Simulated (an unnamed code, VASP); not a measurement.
**Cross-check of Na20Sc2Ge19O51 (glassy 63GeO2-33Na2O-3Sc2O3 (mol %)) between VASP and the unnamed code**

One calculation is typed for both programs; each brings its own data sets and cutoff. How far apart do they land? The structure shown is the end of the unnamed-code relaxation below.

Method: plane waves, with VASP 6.6.1 beside it; single point at PBE, in the unnamed code.

### 1. The structure

The cell holds 92 atoms: 19 Ge, 20 Na, 2 Sc and 51 O. Its edges and angles: a = 11.157 Å, b = 10.888 Å, c = 11.264 Å, α = 89.4°, β = 89.7°, γ = 88.2°. As first built, before any earlier steps moved the atoms (in the runner's words): 92 atoms (19 Ge, 20 Na, 2 Sc, 51 O) placed at random at 3.5 g/cm^3, melted at 4000 K for 10 ps at fixed volume with the Morse and Coulomb pair potential with partial charges (Pedone, Malavasi, Menziani, Cormack and Segre, J. Phys. Chem. B 110, 11780 (2006)). Quenched from 4000 K to 300 K at 25 K/ps and fixed volume, held 10 ps at zero pressure, then minimised at fixed cell.

### 2. The unnamed code: relaxation, PBE

The unnamed code runs on its default PAW (the set named soft_2) files.

This run makes the geometry at which the two programs are then compared.

File input.yaml:

```yaml
crystal:
  lattice:
    - [11.15602, 0.17723, 0.0249]
    - [0.17723, 10.88647, 0.05359]
    - [0.0249, 0.05359, 11.26344]
  atoms:
    - { symbol: Ge, position: [0.72637, 0.52927, 0.60624] }
    - { symbol: Ge, position: [0.22857, 0.04728, 0.79656] }
    - { symbol: Ge, position: [0.44389, 0.95495, 0.21494] }
    - { symbol: Ge, position: [0.79795, 0.41546, 0.17091] }
    - { symbol: Ge, position: [0.14811, 0.98707, 0.27183] }
    - { symbol: Ge, position: [0.49466, 0.04388, 0.91712] }
    - { symbol: Ge, position: [0.71311, 0.55398, 0.9108] }
    - { symbol: Ge, position: [0.65683, 0.07797, 0.39172] }
    - { symbol: Ge, position: [0.89931, 0.87795, 0.39993] }
    - { symbol: Ge, position: [0.21103, 0.70987, 0.07481] }
    - { symbol: Ge, position: [0.45081, 0.72669, 0.88284] }
    - { symbol: Ge, position: [0.86094, 0.75925, 0.68749] }
    - { symbol: Ge, position: [0.33556, 0.52689, 0.70384] }
    - { symbol: Ge, position: [0.8089, 0.96411, 0.91277] }
    - { symbol: Ge, position: [0.32241, 0.39, 0.44333] }
    - { symbol: Ge, position: [0.23157, 0.42551, 0.1721] }
    - { symbol: Ge, position: [0.56926, 0.33369, 0.81254] }
    - { symbol: Ge, position: [0.12914, 0.1625, 0.53811] }
    - { symbol: Ge, position: [0.57296, 0.38405, 0.37991] }
    - { symbol: Na, position: [0.86582, 0.30884, 0.45183] }
    - { symbol: Na, position: [0.85478, 0.29891, 0.73128] }
    - { symbol: Na, position: [0.13165, 0.84299, 0.64598] }
    - { symbol: Na, position: [0.64048, 0.71369, 0.38418] }
    - { symbol: Na, position: [0.07032, 0.40375, 0.65242] }
    - { symbol: Na, position: [0.52163, 0.24368, 0.13735] }
    - { symbol: Na, position: [0.94192, 0.58536, 0.41989] }
    - { symbol: Na, position: [0.58494, 0.85835, 0.66457] }
    - { symbol: Na, position: [0.92158, 0.69638, 0.14105] }
    - { symbol: Na, position: [0.81555, 0.06348, 0.62893] }
    - { symbol: Na, position: [0.06739, 0.93266, 0.99614] }
[... 56 atom lines left out ...]
    - { symbol: O, position: [0.20211, 0.0451, 0.63228] }
    - { symbol: O, position: [0.79134, 0.89306, 0.76634] }
    - { symbol: O, position: [0.07733, 0.67846, 0.99612] }
    - { symbol: O, position: [0.51463, 0.21559, 0.93106] }
    - { symbol: O, position: [0.1925, 0.89755, 0.83915] }
    - { symbol: O, position: [0.38842, 0.08386, 0.79256] }
kpoints:
  mp_grid: { grid: [1, 1, 1] }
hamiltonian:
  xc: pbe
scf:
  occupations: { method: fermi_dirac, width: 0.05 }
output:
  forces: true
  eigenvalues: true
  stress: true
relax:
  f_tol: 0.05
  max_steps: 70
```

Started as:

```bash
dft run input.yaml --threads 4 --pin off --max-ram 8192MiB --backend cpu --events-out ev --progress --plain --runs-dir out
```

Numbers of over 12 decimals in the logs are rounded to 6 here.

What it wrote:

```text
Warning: output.stress: scf.convergence.dr2_threshold = 1e-7 eV (the SCF's general default) is looser than the 9.2e-9 eV advised for a printed stress (1e-10 eV for each atom of the cell: 92). What an SCF threshold leaves in a stress goes as its square root, and in the free energy as the threshold itself, and one threshold admits the most on a small cell: [figures from the program's tests cut] Every solve of this run  [...]
Engine: dft, x86_64-unknown-linux-gnu
Pseudopotentials: kind: paw
Pseudopotential: Ge, paw, valence charge 14, recommended cutoff 420 eV (normal), Ge.paw
Pseudopotential: Na, paw, valence charge 9, recommended cutoff 420 eV (normal), Na.paw
Pseudopotential: Sc, paw, valence charge 11, recommended cutoff 420 eV (normal), Sc.paw
Pseudopotential: O, paw, valence charge 6, recommended cutoff 420 eV (normal), O.paw
Functional definition: PBE
  parameter kappa = 0.804
  parameter beta = 0.066725
  exchange = pbe_x(kappa = kappa, mu = beta*pi^2/3)
  correlation = pbe_c(beta = beta)
Crystal: 92 atoms, lattice volume = 1367.549 Å³
Basis set: ecut = 420 eV, 26757 PW (Γ), exchange–correlation on 150×150×160 points (8 copies of the dense FFT grid, shifted against one another)
Bands: 479, of which v1, the nominal top of the filled ones, is band 387 counted from 1 (386 counted from 0)
Symmetry: 1 space group operations
Space group: P1 (ITA 1), of the structure as read, at distance tolerance 1.1e-4 Å
k-points: 1
Non-local potential: Ge, projectors of the file, l = 0: 2, l = 1: 2, l = 2: 3, l = 3: 1
Non-local potential: Na, projectors of the file, l = 0: 3, l = 1: 2, l = 2: 1
Non-local potential: Sc, projectors of the file, l = 0: 3, l = 1: 2, l = 2: 3, l = 3: 1
Non-local potential: O, projectors of the file, l = 0: 2, l = 1: 2, l = 2: 1
PAW form: soft (Blöchl's): semilocal exchange-correlation on the pseudo side does not see the compensation charge
PAW one-centre angular grid: Ge, 590 points (default); XC on 64 Gauss nodes
PAW one-centre angular grid: Na, 110 points (default); XC on 64 Gauss nodes
PAW one-centre angular grid: Sc, 590 points (default); XC on 64 Gauss nodes
PAW one-centre angular grid: O, 110 points (default); XC on 64 Gauss nodes
Initial density: superposition of atomic densities (neutral atoms: chi_scale 0, normalization atom), corrected by the library's trained network
Initial wavefunctions: pseudopotential atomic-orbital guess
Functional: x = pbe(κ = 0.804, μ = 0.219515), c = pbe(β = 0.066725)
SCF iter   1: F=—  HF=-144576.607461 eV  |F-HF|=—  |Δ(HF+E_count)|=         —  Δρ=2.21e-3  dr2=7.27e-2  ethr=1.77e-3  ⟨swp⟩=5.0  Hψ=1820  notcnv=0  defer=80
preconditioner: auto → Resta (q_TF=auto, 2.481 Å⁻¹)  ε∞=2.8  [insulator: Δε(μ)=1.847 eV  Ē_g=20.506 eV  σ=0.050 eV  W_gap=1.00  n_scr=358 (ndim 8)  ℏωp=27.1 eV  f_vac=0.199  D(μ)=0.00/eV (n_scr^D=0)  ε∞_Penn≈2.8]
SCF iter   2: F=—  HF=-144576.604683 eV  |F-HF|=—  |Δ(HF+E_count)|=   2.78e-3  Δρ=1.23e-3  dr2=1.52e-2  ethr=9.39e-6  ⟨swp⟩=2.0  Hψ=706  notcnv=0  defer=80
SCF iter   3: F=—  HF=-144576.604457 eV  |F-HF|=—  |Δ(HF+E_count)|=   2.27e-4  Δρ=5.52e-4  dr2=4.80e-3  ethr=1.96e-6  ⟨swp⟩=2.0  Hψ=580  notcnv=0  defer=80
SCF iter   4: F=—  HF=-144576.605312 eV  |F-HF|=—  |Δ(HF+E_count)|=   8.56e-4  Δρ=1.84e-4  dr2=5.17e-4  ethr=6.20e-7  ⟨swp⟩=2.0  Hψ=548  notcnv=0  defer=80
SCF iter   5: F=—  HF=-144576.605370 eV  |F-HF|=—  |Δ(HF+E_count)|=   5.78e-5  Δρ=1.11e-4  dr2=1.67e-4  ethr=6.68e-8  ⟨swp⟩=2.0  Hψ=588  notcnv=0  defer=80
SCF iter   6: F=-144576.605384 eV  HF=-144576.605382 eV  |F-HF|=2.11e-6  |Δ(HF+E_count)|=   1.16e-5  Δρ=3.18e-5  dr2=1.41e-5  ethr=8.07e-9  ⟨swp⟩=8.0  Hψ=2156  notcnv=0
SCF 1 converged in 6 iterations: F = -144576.605384 eV  dr2 = 1.41e-5
  greatest PAW one-centre occupation: 0.999 electrons in one spin orbital (limit 2), on the Na atom at site 33 (counted from 0), in its partial waves of l = 0
[...]
--- Relaxed structure (13 steps of the walk, 10 accepted, 0 SCFs on fresh bases) ---
  F+E_penalty+E_count = -144577.42649124 eV   max|allowed force component| = 2.808e-2 eV/Å
  atoms:
    - { symbol: Ge, position: [0.727260, 0.530010, 0.610197] }
    - { symbol: Ge, position: [0.226108, 0.052759, 0.800859] }
    - { symbol: Ge, position: [0.443809, 0.956825, 0.214497] }
    - { symbol: Ge, position: [0.794865, 0.407308, 0.174359] }
    - { symbol: Ge, position: [0.145916, 0.997176, 0.284986] }
    - { symbol: Ge, position: [0.494883, 0.044914, 0.917494] }
    - { symbol: Ge, position: [0.713140, 0.549330, 0.920782] }
    - { symbol: Ge, position: [0.654171, 0.077497, 0.393910] }
    - { symbol: Ge, position: [0.896387, 0.881342, 0.395680] }
    - { symbol: Ge, position: [0.211265, 0.698420, 0.067668] }
    - { symbol: Ge, position: [0.452161, 0.720137, 0.884867] }
    - { symbol: Ge, position: [0.858706, 0.773565, 0.674325] }
    - { symbol: Ge, position: [0.337396, 0.527209, 0.705281] }
    - { symbol: Ge, position: [0.810136, 0.968119, 0.908271] }
    - { symbol: Ge, position: [0.329386, 0.393839, 0.444973] }
    - { symbol: Ge, position: [0.235345, 0.417531, 0.173029] }
    - { symbol: Ge, position: [0.571456, 0.337797, 0.808520] }
    - { symbol: Ge, position: [0.133639, 0.172306, 0.542585] }
    - { symbol: Ge, position: [0.576198, 0.382331, 0.383043] }
    - { symbol: Na, position: [0.858284, 0.313504, 0.459257] }
    - { symbol: Na, position: [0.861584, 0.303383, 0.733038] }
    - { symbol: Na, position: [0.126749, 0.852651, 0.654233] }
    - { symbol: Na, position: [0.645445, 0.703612, 0.369109] }
    - { symbol: Na, position: [0.074828, 0.410992, 0.645502] }
    - { symbol: Na, position: [0.520180, 0.236371, 0.134388] }
    - { symbol: Na, position: [0.928501, 0.579654, 0.413947] }
    - { symbol: Na, position: [0.580270, 0.857886, 0.668811] }
    - { symbol: Na, position: [0.912990, 0.697546, 0.125518] }
    - { symbol: Na, position: [0.796991, 0.070900, 0.632486] }
    - { symbol: Na, position: [0.071133, 0.925225, 1.005169] }
    - { symbol: Na, position: [0.496425, 0.513976, 0.107884] }
    - { symbol: Na, position: [0.478130, 0.158479, 0.618660] }
    - { symbol: Na, position: [0.253680, 0.152569, 0.083037] }
    - { symbol: Na, position: [0.723877, 0.211772, 0.960274] }
    - { symbol: Na, position: [0.035850, 0.270478, 0.267174] }
    - { symbol: Na, position: [0.652619, 0.819325, 0.072355] }
    - { symbol: Na, position: [0.285288, 0.344091, 0.904322] }
    - { symbol: Na, position: [0.870751, 0.061219, 0.158123] }
    - { symbol: Na, position: [0.347263, 0.684052, 0.311646] }
    - { symbol: Sc, position: [0.020628, 0.577915, 0.848560] }
    - { symbol: Sc, position: [0.011332, 0.262438, 0.973586] }
    - { symbol: O, position: [0.648330, 0.497847, 0.743089] }
    - { symbol: O, position: [0.360427, 0.357414, 0.099867] }
    - { symbol: O, position: [0.649158, 0.501579, 0.471888] }
    - { symbol: O, position: [0.493895, 0.872250, 0.864344] }
    - { symbol: O, position: [0.637404, 0.393651, 0.226761] }
    - { symbol: O, position: [0.990218, 0.219721, 0.589153] }
    - { symbol: O, position: [0.732648, 0.700110, 0.606307] }
    - { symbol: O, position: [0.349618, 0.658995, 0.988535] }
    - { symbol: O, position: [0.872305, 0.470896, 0.592370] }
    - { symbol: O, position: [0.421923, 0.393673, 0.763009] }
    - { symbol: O, position: [0.079661, 0.071042, 0.162055] }
    - { symbol: O, position: [0.902868, 0.883440, 0.555921] }
    - { symbol: O, position: [0.891222, 0.429963, 0.291943] }
    - { symbol: O, position: [0.213063, 0.836113, 0.141612] }
    - { symbol: O, position: [0.660715, 0.239407, 0.721514] }
    - { symbol: O, position: [0.231136, 0.301383, 0.550504] }
    - { symbol: O, position: [0.321151, 0.528647, 0.546895] }
    - { symbol: O, position: [0.683474, 0.238053, 0.405262] }
    - { symbol: O, position: [0.164029, 0.172970, 0.892352] }
    - { symbol: O, position: [0.196388, 0.520834, 0.774488] }
    - { symbol: O, position: [0.656488, 0.011666, 0.954272] }
    - { symbol: O, position: [0.833815, 0.622288, 0.852964] }
    - { symbol: O, position: [0.116935, 0.346161, 0.095333] }
    - { symbol: O, position: [0.587557, 0.655493, 0.954357] }
[...]
- { symbol: O, position: [0.424961, 0.028957, 0.067131] }
    - { symbol: O, position: [0.214929, 0.380757, 0.328925] }
    - { symbol: O, position: [0.199622, 0.056480, 0.638820] }
    - { symbol: O, position: [0.788952, 0.893880, 0.764972] }
    - { symbol: O, position: [0.078125, 0.667854, 0.990797] }
    - { symbol: O, position: [0.517047, 0.214135, 0.924438] }
    - { symbol: O, position: [0.182457, 0.908070, 0.839646] }
    - { symbol: O, position: [0.387551, 0.075356, 0.795811] }
```

Wall time 2.7 min (4 threads of Intel Xeon Platinum 8375C at 2.90GHz (Ice Lake), shared host); peak memory 2.2 GiB.

Reading the cycles: dr2 is the Hartree energy of the density residual (eV), the measure of convergence; HF is the Harris–Foulkes estimate of the energy, which meets the free energy F at convergence.

### 3. VASP: single point, PBE

The same cell, functional, mesh and smearing now go to VASP, with its own data sets and cutoff.

Lines of VASP's logs that name or quote its potential files are left out.

File INCAR:

```
SYSTEM = Na20Sc2Ge19O51
PREC = Accurate
ENCUT = 520
EDIFF = 1E-05
NELM = 100
ISMEAR = -1
SIGMA = 0.05
LREAL = Auto
ALGO = Fast
GGA = PE
NBANDS = 431
LASPH = .TRUE.
LORBIT = 11
LWAVE = .FALSE.
LCHARG = .FALSE.
ISIF = 2
```

File POSCAR:

```
Na20Sc2Ge19O51
1.0
   11.1560200000      0.1772300000      0.0249000000
    0.1772300000     10.8864700000      0.0535900000
    0.0249000000      0.0535900000     11.2634400000
Ge Na Sc O
19 20 2 51
Direct
    0.7272600000      0.5300100000      0.6102000000
    0.2261100000      0.0527600000      0.8008600000
    0.4438100000      0.9568300000      0.2145000000
    0.7948700000      0.4073100000      0.1743600000
    0.1459200000      0.9971800000      0.2849900000
    0.4948800000      0.0449100000      0.9174900000
    0.7131400000      0.5493300000      0.9207800000
    0.6541700000      0.0775000000      0.3939100000
    0.8963900000      0.8813400000      0.3956800000
    0.2112600000      0.6984200000      0.0676700000
    0.4521600000      0.7201400000      0.8848700000
    0.8587100000      0.7735700000      0.6743200000
    0.3374000000      0.5272100000      0.7052800000
    0.8101400000      0.9681200000      0.9082700000
    0.3293900000      0.3938400000      0.4449700000
    0.2353500000      0.4175300000      0.1730300000
    0.5714600000      0.3378000000      0.8085200000
    0.1336400000      0.1723100000      0.5425800000
    0.5762000000      0.3823300000      0.3830400000
    0.8582800000      0.3135000000      0.4592600000
    0.8615800000      0.3033800000      0.7330400000
    0.1267500000      0.8526500000      0.6542300000
    0.6454500000      0.7036100000      0.3691100000
    0.0748300000      0.4109900000      0.6455000000
    0.5201800000      0.2363700000      0.1343900000
    0.9285000000      0.5796500000      0.4139500000
    0.5802700000      0.8578900000      0.6688100000
    0.9129900000      0.6975500000      0.1255200000
    0.7969900000      0.0709000000      0.6324900000
    0.0711300000      0.9252300000      0.0051700000
[... 56 atom lines left out ...]
    0.1996200000      0.0564800000      0.6388200000
    0.7889500000      0.8938800000      0.7649700000
    0.0781200000      0.6678500000      0.9908000000
    0.5170500000      0.2141300000      0.9244400000
    0.1824600000      0.9080700000      0.8396500000
    0.3875500000      0.0753600000      0.7958100000
```

File KPOINTS:

```
Automatic mesh
0
Gamma
1 1 1
0 0 0
```

Potentials, in the order of the species: Ge_d, Na_pv, Sc_sv and O (PBE family, release 64).

Started as:

```bash
export OMP_NUM_THREADS=5
mpirun -np 1 vasp_gam
```

What it wrote:

```text
[banner, memory and clock lines left out]
running    1 mpi-ranks, on    1 nodes
[...]
Offloading initialized ...    1 GPUs detected
[...]
LDA part: xc-table for (Slater+PW92), standard interpolation
 POSCAR, INCAR and KPOINTS ok, starting setup
[...]
entering main loop
       N       E                     dE             d eps       ncg     rms          rms(c)
DAV:   1     0.211382331374E+05    0.21138E+05   -0.28114E+05  1053   0.398E+03
DAV:   2     0.551614869123E+04   -0.15622E+05   -0.14498E+05   870   0.117E+03
DAV:   3     0.571163278630E+03   -0.49450E+04   -0.46787E+04   862   0.409E+02
DAV:   4    -0.522866897759E+03   -0.10940E+04   -0.10404E+04  1013   0.184E+02
[...]
RMM:  23    -0.538432488650E+03   -0.23121E-04   -0.25062E-04   979   0.142E-02    0.395E-03
RMM:  24    -0.538432498743E+03   -0.10093E-04   -0.11400E-04   872   0.967E-03    0.341E-03
RMM:  25    -0.538432502355E+03   -0.36118E-05   -0.55760E-05   809   0.869E-03
   1 F= -.53843250E+03 E0= -.53843250E+03  d E =-.103209E-07
```

OUTCAR, selected parts (step 3):

```text
  FREE ENERGIE OF THE ION-ELECTRON SYSTEM (eV)
  ---------------------------------------------------
  free  energy   TOTEN  =      -538.4325023552 eV

  energy  without entropy=     -538.4325023449  energy(sigma->0) =     -538.43250235
```

The run ends at a pressure of -2.29 GPa, with forces up to 0.099 eV/Å.

### 4. Side by side

Known differences besides the potentials themselves: the data sets hold 774 valence electrons in the unnamed code (default PAW (the set named soft_2) files) and 734 in VASP; the cutoff is 420 eV in the unnamed code and 520 eV in VASP (PREC = Accurate, projectors in real space). Total energies have different zeros and are not compared.

The two programs side by side:

| quantity | unnamed code | VASP | difference |
| --- | --- | --- | --- |
| pressure (GPa) | -2.27 | -2.29 | +0.02 |
| gap on the k mesh (eV) | 2.030 | 2.005 | +0.025 |

At this near-relaxed geometry the largest component of a force difference is 97 meV/Å. A gap on the mesh is an upper bound, since the band edges may lie between its points.

### 5. Further runs

Further runs change the set-up of one program: the unnamed code's method, potentials or start, or VASP's data sets, cutoff or form of LDA. The table gives the unnamed code less VASP for each quantity, since a change that brings one quantity closer may part another.

```
                                                                                run  r.m.s. force difference (meV/Å)  pressure (GPa)  gap on the k mesh (eV)
                                                                           as above                               14           0.021                   0.025
VASP with the data sets Ge_d_GW, Na_sv_GW, Sc_sv_GW and O_GW and a cutoff of 670 eV                               12            0.31                   0.019
         VASP with the data sets Ge_h, Na_pv, Sc_sv and O_h and a cutoff of 1230 eV                               34           -0.36                   0.010
```

### 6. Outcome

| Item | Value |
| --- | --- |
| r.m.s. force difference (single point, PBE) | 14 meV/Å |

What this shows: The r.m.s. force difference is 14 meV/Å (single point, PBE), beyond the 12 meV/Å picked in this series as the mark of a large difference. Single point, PBE, VASP with the data sets Ge_d_GW, Na_sv_GW, Sc_sv_GW and O_GW and a cutoff of 670 eV: the difference in pressure goes from 0.021 to 0.31 GPa. Single point, PBE, VASP with the data sets Ge_h, Na_pv, Sc_sv and O_h and a cutoff of 1230 eV: r.m.s. force difference goes from 14 to 34 meV/Å; the difference in pressure goes from 0.021 to -0.36 GPa; the difference in gap on the k mesh goes from 0.025 to 0.010 eV. How closely two codes agree says nothing of how well the functional describes the real material.

### A check: projectors in real space

The input of VASP's single point of Na20Sc2Ge19O51 at PBE with ENCUT = 1230 has LREAL = Auto at a cutoff of 1230 eV. Projectors in real space are an approximation, made from tables in the data sets that end at a certain wave vector. This cutoff goes past that end. A repeat of the run shows the one line in which VASP says so:

```text
WARNING: PSMAXN for non-local potential too small
```

The rerun applies the projectors in reciprocal space. Changes to INCAR:

```diff
-LREAL = Auto
+LREAL = .FALSE.
```

VASP rounds the bands to 448 for these ranks. The runs side by side:

| run | LREAL | largest force (eV/Å) |
| --- | --- | --- |
| first run | Auto | 0.141 |
| rerun | off | 0.139 |

The rerun's log has the line on PSMAXN too, since the cutoff is the same. The first run was on 1 × NVIDIA H100 80GB HBM3 (shared with other runs) with 1 MPI rank × 5 threads of AMD EPYC 7R13 (Zen 3), shared host. The rerun used another build of VASP 6.6.1, on 32 MPI ranks of AMD EPYC (Zen 4) in a virtual machine, shared host.

The largest force goes from 0.141 to 0.139 eV/Å (-1.1 %). Single force components change by up to 0.006 eV/Å. The other numbers above are still those of the first settings.

Beside the unnamed code, whose run is unchanged (differences are the unnamed code less VASP):

| quantity | unnamed code | VASP, first | VASP, rerun | difference, first | difference, rerun |
| --- | --- | --- | --- | --- | --- |
| pressure (GPa) | -2.27 | -1.91 | -1.91 | -0.36 | -0.36 |

The r.m.s. difference from the unnamed code's forces goes from 34 to 34 meV/Å.

[Lines on the potential files, build, host, timing and source positions are cut from VASP's logs without a mark.]

[Logs are printed without paths, hosts, clocks, repeated set-up lines and the standing remarks that a program may print on its own settings, such as how far it seeks lower states.]

[Hosts, paths, dates, database ids (printed as entryN), source tags and the programs' standing remarks are cut or masked in the printed files.]
